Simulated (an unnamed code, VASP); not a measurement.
# Se (Selenium): VASP beside the unnamed code, part 2 of 2

One calculation is typed for both programs; each brings its own data sets. How far apart do they land? The cell is taken from a series of runs on this material, whose earlier steps may have relaxed, scaled, displaced or heated it; both programs get it as it stands.

VASP 6.6.1 and the unnamed code.

So far: The structure; VASP: G0W0 gap, r2SCAN.

### Step 3. The unnamed code: G0W0 gap, r2SCAN

Level of this step: the unnamed code beside VASP: G0W0 on Kohn-Sham DFT, plane waves, r2SCAN (unnamed code).

The unnamed code runs on its PAW soft_1 files.

The same cell, functional and mesh now go to the unnamed code, which takes its cutoff from its data sets.

The input, input.yaml:

```yaml
crystal:
  lattice:
    - [4.3662, 0.0, 0.0]
    - [-2.1831, 3.781240118, 0.0]
    - [0.0, 0.0, 4.9536]
  atoms:
    - { symbol: Se, position: [0.2254, 0.0, 0.3333333333] }
    - { symbol: Se, position: [0.0, 0.2254, 0.6666666667] }
    - { symbol: Se, position: [0.7746, 0.7746, 0.0] }
kpoints:
  mp_grid: { grid: [6, 6, 4] }
hamiltonian:
  xc: r2scan
  pseudopotentials: { kind: paw, paw: { folder: soft_1 } }
scf:
  occupations: { method: fixed }
gw:
  n_empty_bands: 185
  ecut_chi: 100
  qp_bands: [v2, c2]
  qp_kpoints: band_edges
  screening: { model: contour_deformation }
```

Command:

```sh
$ dft run input.yaml --threads 2 --pin off --max-ram 92160MiB --backend cuda --events-out ev --progress --plain --runs-dir out --devices 1 --max-vram 13GiB
```

Numbers of over 12 decimals in the logs are rounded to 6 here.

Log:

```text
GPUs: using 1 of 1 available (devices: 1).
Engine: dft, x86_64-unknown-linux-gnu
Pseudopotentials: kind: paw
Pseudopotential: Se, paw, valence charge 16, recommended cutoff 500 eV (meta_gga), soft_1/Se.paw
Functional definition: r2SCAN
  parameter k0 = 0.174
  parameter k1 = 0.065
  parameter a1 = 4.9479
  exchange = r2scan_x(k0 = k0, k1 = k1, a1 = a1)
  correlation = r2scan_c
device memory: the entry about to start is reckoned to put 1.5 GiB on a device that reports 36.9 GiB free (of which the cap on the GPU budget leaves the run 13.0 GiB)
GPU FFT provider: cuFFT
GPU libraries: cuBLAS 13.8.2, cuFFT 12.4.0, cuSOLVER 12.3.4
Crystal: 3 atoms, lattice volume = 81.782 Å³
Basis set: ecut = 500 eV, 2017 PW (Γ), exchange–correlation on 128×128×160 points (64 copies of the dense FFT grid, shifted against one another)
Bands: 29, of which v1, the nominal top of the filled ones, is band 24 counted from 1 (23 counted from 0)
Symmetry: 6 space group operations
Space group: P3121 (ITA 152), of the structure as read, at distance tolerance 4.3e-5 Å
k-points: 24 of 144 (time reversal used)
Non-local potential: Se, projectors of the file, l = 0: 2, l = 1: 2, l = 2: 3, l = 3: 1
PAW form: soft (Blöchl's): semilocal exchange-correlation on the pseudo side does not see the compensation charge
PAW frozen core: Se, regenerated for the run's functional (the file was generated under x = pbe(κ = 0.804, μ = 0.219515), c = pbe(β = 0.066725))
PAW one-centre angular grid: Se, 590 points (default); XC on 160 Gauss nodes
Initial density: superposition of atomic densities (chi_scale 0.1, normalization cell)
Initial wavefunctions: pseudopotential atomic-orbital guess
GPU buffer pool allocated for 40960 grid points (all kernels)
GPU transforms: local potential and band sums: pruned to the plane-wave sphere, on 32×32×40
Functional: x = r2scan, c = r2scan; τ floored in thin density (d = 2e-4 eV/Å³)
iter 1 solved again at ethr=8.78e-4 eV; its pass at ethr=3.10e-3 eV (dr2=4.21e-1 eV) is discarded
SCF iter   1: F=—  HF=-16434.377393 eV  |F-HF|=—  |Δ(HF+E_count)|=         —  Δρ=2.87e-2  dr2=4.20e-1  dr2_τ=9.29e-3  ethr=8.78e-4  ⟨swp⟩=1.0  Hψ=3388  notcnv=0  defer=25
preconditioner: auto → Resta (q_TF=auto, 2.496 Å⁻¹)  ε∞=3.5  [insulator: Δε(μ)=1.281 eV  Ē_g=11.031 eV  n_scr=20 (ndim 8)  ℏωp=17.4 eV  f_vac=0.063  ε∞_Penn≈3.5]
SCF iter   2: F=—  HF=-16434.393087 eV  |F-HF|=—  |Δ(HF+E_count)|=   1.57e-2  Δρ=1.67e-2  dr2=1.44e-1  dr2_τ=9.10e-4  ethr=8.75e-4  ⟨swp⟩=2.0  Hψ=723  notcnv=0  defer=69
SCF iter   3: F=—  HF=-16434.403461 eV  |F-HF|=—  |Δ(HF+E_count)|=   1.04e-2  Δρ=1.98e-3  dr2=2.71e-3  dr2_τ=7.69e-5  ethr=3.01e-4  ⟨swp⟩=2.0  Hψ=938  notcnv=0  defer=69
SCF iter   4: F=—  HF=-16434.402551 eV  |F-HF|=—  |Δ(HF+E_count)|=   9.10e-4  Δρ=1.01e-3  dr2=5.43e-4  dr2_τ=1.47e-5  ethr=5.64e-6  ⟨swp⟩=2.0  Hψ=1300  notcnv=0  defer=70
SCF iter   5: F=—  HF=-16434.402899 eV  |F-HF|=—  |Δ(HF+E_count)|=   3.47e-4  Δρ=1.74e-4  dr2=2.69e-5  dr2_τ=5.06e-7  ethr=1.13e-6  ⟨swp⟩=2.0  Hψ=938  notcnv=0  defer=70
SCF iter   6: F=—  HF=-16434.402925 eV  |F-HF|=—  |Δ(HF+E_count)|=   2.64e-5  Δρ=3.97e-5  dr2=1.31e-6  dr2_τ=2.01e-8  ethr=5.60e-8  ⟨swp⟩=2.0  Hψ=927  notcnv=0  defer=52
SCF iter   7: F=-16434.402926 eV  HF=-16434.402926 eV  |F-HF|=2.41e-8  |Δ(HF+E_count)|=   1.26e-6  Δρ=7.85e-6  dr2=3.36e-8  dr2_τ=6.53e-10  ethr=2.08e-10  ⟨swp⟩=7.1  Hψ=2684  notcnv=0
SCF 1 converged in 7 iterations: F = -16434.402926 eV  dr2 = 3.36e-8
  greatest PAW one-centre occupation: 1.000 electrons in one spin orbital (limit 2), on the Se atom at site 0 (counted from 0), in its partial waves of l = 2
device memory: the entry about to start is reckoned to put 1.6 GiB (of the 1.7 GiB reckoned in all, the device holds 0.1 GiB already) on a device that reports 40.2 GiB free (of which the cap on the GPU budget leaves the run 12.9 GiB)
NSCF: frozen V_eff on 24 k-points, pencils in batches of 32, up to order 116
the band table was solved once the SCF had ended and its energy, with any forces and stress, was formed, with the checks that follow a solve (2801 applications of the Hamiltonian). They found nothing against the state; the energy, forces and stress were not computed again (output.eigenvalues in the input reference)
device memory: the entry about to start is reckoned to put 2.1 GiB on a device that reports 39.5 GiB free (of which the cap on the GPU budget leaves the run 13.0 GiB)
NSCF: frozen V_eff on 24 k-points
G₀W₀ screening: q 1/24
[... further progress lines ...]
SCF converged after 7 iterations
Free energy (F): -16434.402926 eV
Harris-Foulkes:  -16434.402926 eV  (|F-HF|=2.41e-8)
Internal energy: -16434.402926 eV  (E = F + TS)
E sigma→0 (E₀):  -16434.402926 eV
Fermi energy:    6.269068 eV
--- Per-component energies (eV) ---
  E_band       = -1288.067986
  E_kinetic    = 329.584761
  E_local      = -8419.159560  (includes V_loc(G=0)·N_el)
  E_nonlocal   = -1060.310720
  E_hartree    = 4369.468321
  E_xc         = -240.909154
  E_vxc        = -289.650218  (∫ρ·V_xc dr)
  E_paw        = -6426.207624  (= ΣΔE_a)
  E_vpaw       = -602.357993  (= ΣTr[D̂ρ^β])
  E_aug_tail   = -0.000017  (compensation charges beyond the density's cutoff)
  E_vtau       = 14.891560  (kinetic-family band-sum trace: ∫τ·v_τ [+ j·A + Jᵃ·Aᵃ] dr)
  E_ewald      = -4981.574654
  E_core_change = -5.294280  (= ΣΔE_core)
  E_smearing   = -0.000000  (= −TS)
  E_closure    = 0.000000  (closes the sum)
  Σ components = -16434.402926   (vs F -16434.402926, Δ=0.00e0)
--- Band table (eV; the first three rows and the last of 24) ---
  k-point 0: bands = [... 20 lower, 2.3689, 4.1011, 4.1011, 5.7830, 8.3841, 8.3841, 8.6470, 13.0599, ... 1 higher]
  k-point 1: bands = [... 20 lower, 2.6156, 4.2212, 4.5830, 5.3622, 7.9675, 7.9824, 8.1972, 13.4968, ... 1 higher]
  k-point 2: bands = [... 20 lower, 2.7244, 4.6504, 4.6504, 5.0373, 7.7138, 7.7138, 7.7142, 13.0715, ... 1 higher]
  k-point 23: bands = [... 20 lower, 1.1321, 5.1915, 6.0155, 6.0155, 7.5399, 9.2208, 9.2208, 13.3614, ... 1 higher]
--- G₀W₀: contour deformation, 7 samples at zero and on the imaginary axis and 1 off it, 144 q-points, 185 empty bands' worth ---
  eigenvalues of the whole cell's RPA ε∞ on this k-mesh (on a slab, of 1 + 4πα/V) = 7.6101, 7.6101, 11.6952; static W/v taken at q = 0 is 0.108542
  gw.qp_kpoints: band_edges: 13 of 24 stored k-points solved, in 1 pass; an edge of the gap read off the rows below is read off those points alone
    valence top: of the k-points left out ik 18 came nearest to being solved in a further pass, in band 24 (counted from 1, as in the quasiparticle table): it holds the edge there only if its correction is more favourable than any solved in that band by at least 0.560 eV; those differ by 0.081 eV
    conduction bottom: of the k-points left out ik 6 came nearest to being solved in a further pass, in band 25 (counted from 1, as in the quasiparticle table): it holds the edge there only if its correction is more favourable than any solved in that band by at least 0.532 eV; those differ by 0.134 eV
    ik  band        ε_KS         Σx   Σc(E_QP)       V_xc       Z   E_QP_lin       E_QP  E_QP is
     0    23      4.1011   -17.2716     2.6590   -14.3553  0.6977     3.8408     3.8438  root
     0    24      5.7830   -17.7392     2.1056   -15.3720  0.7349     5.5197     5.5213  root
     0    25      8.3841   -10.7246    -3.9349   -15.1187  0.7400     8.8490     8.8433  root
     0    26      8.3841   -10.7246    -3.9349   -15.1187  0.7400     8.8490     8.8433  root
     1    23      4.5830   -17.4416     2.4654   -14.7153  0.7149     4.3199     4.3221  root
     1    24      5.3622   -17.4543     2.1863   -14.9987  0.7283     5.0909     5.0929  root
     1    25      7.9675    -9.8742    -3.6870   -13.9270  0.7575     8.3361     8.3334  root
     1    26      7.9824   -10.6582    -3.7004   -14.7991  0.7456     8.4275     8.4230  root
     2    23      4.6504   -16.9948     2.3735   -14.3500  0.7112     4.3760     4.3791  root
     2    24      5.0373   -17.6499     2.3087   -15.0890  0.7258     4.7833     4.7851  root
     2    25      7.7138    -9.5368    -3.5557   -13.4180  0.7633     8.0413     8.0393  root
     2    26      7.7138    -9.5368    -3.5557   -13.4180  0.7633     8.0413     8.0393  root
     3    23      4.4981   -17.5956     2.2244   -15.1407  0.7185     4.2662     4.2677  root
     3    24      5.5822   -17.5723     2.0920   -15.2204  0.7325     5.3207     5.3224  root
     3    25      8.3132   -10.3258    -3.8002   -14.5321  0.7474     8.7231     8.7192  root
     3    26      8.4010   -10.6169    -3.8377   -14.8821  0.7433     8.8331     8.8284  root
     4    23      4.7657   -17.4723     2.1976   -15.0338  0.7215     4.5229     4.5248  root
     4    24      5.3611   -17.1893     1.9543   -14.9782  0.7324     5.1025     5.1043  root
     4    25      8.0340   -10.7622    -3.5725   -14.7366  0.7476     8.4394     8.4358  root
     4    26      8.1530    -9.9102    -3.6839   -13.9547  0.7552     8.5164     8.5136  root
     5    23      4.8150   -17.0595     2.0905   -14.7270  0.7214     4.5712     4.5730  root
     5    24      5.0186   -17.3748     2.1809   -14.9461  0.7249     4.7688     4.7708  root
     5    25      7.9149   -10.6217    -3.5261   -14.5293  0.7519     8.2994     8.2964  root
     5    26      8.0777   -10.1370    -3.6674   -14.1869  0.7515     8.4635     8.4602  root
[...]
19    23      5.0747   -17.0498     1.8821   -14.9291  0.7302     4.8343     4.8360  root
    19    24      6.0206   -17.3172     1.3347   -15.7935  0.7477     5.8309     5.8316  root
    19    25      7.9715   -11.6694    -3.4838   -15.5681  0.7467     8.3903     8.3865  root
    19    26      9.0873   -10.6519    -3.9314   -14.9906  0.7309     9.4996     9.4946  root
    23    23      6.0155   -17.5563     1.4727   -15.8749  0.7464     5.8059     5.8068  root
    23    24      6.0155   -17.5563     1.4727   -15.8749  0.7464     5.8059     5.8068  root
    23    25      7.5399   -11.2691    -3.4763   -15.1677  0.7550     7.9655     7.9622  root
    23    26      9.2208   -10.7036    -4.0461   -15.2000  0.7268     9.6780     9.6710  root
```

The job ended after 52 s (1 × NVIDIA H100 80GB HBM3 (shared by up to 6 runs) with 2 threads of AMD EPYC 7R13 (Zen 3), shared host; peak memory 1.5 GiB).

Reading the cycles: dr2 is the Hartree energy of the density residual (eV), the measure of convergence; HF is the Harris–Foulkes estimate of the energy, which meets the free energy F at convergence.

### Step 4. Differences

Known differences besides the potentials themselves: VASP keeps PBE cores, the unnamed code makes them for the functional; fixed occupations in the unnamed code, narrow Gaussian smearing in VASP; the data sets hold 48 valence electrons in the unnamed code (on its PAW soft_1 files) and 18 in VASP; the cutoff is 500 eV in the unnamed code and 300 eV in VASP; the unnamed code integrates over frequency by contour deformation, VASP on a grid of NOMEGA points; the unnamed code's G0W0 levels solve the quasiparticle equation, VASP's are linearised. Total energies have different zeros and are not compared.

Both answers:

| quantity | unnamed code | VASP | difference |
| --- | --- | --- | --- |
| G0W0 gap on the mesh (eV) | 1.88 | 1.85 | +0.03 |
| Kohn-Sham gap under it (eV) | 1.27 | 1.25 | +0.02 |

### Step 5. What came out

| Property | Result |
| --- | --- |
| difference in G0W0 gap on the mesh (G0W0 gap, r2SCAN) | 0.033 eV |

The difference in G0W0 gap on the mesh is 0.033 eV (G0W0 gap, r2SCAN). The data sets hold unlike numbers of valence electrons (48 in the unnamed code and 18 in VASP), so part of the differences comes from the potentials. Such differences can come from data sets, numerical settings and the points named under the comparisons, not from the functional's error against experiment.

[Lines on the potential files, build, host, timing and source positions are cut from VASP's logs without a mark.]

[Logs are printed without paths, hosts, clocks, repeated set-up lines and the standing remarks that a program may print on its own settings, such as how far it seeks lower states.]

[Hosts, paths, dates, database ids (printed as entryN), source tags and the programs' standing remarks are cut or masked in the printed files.]
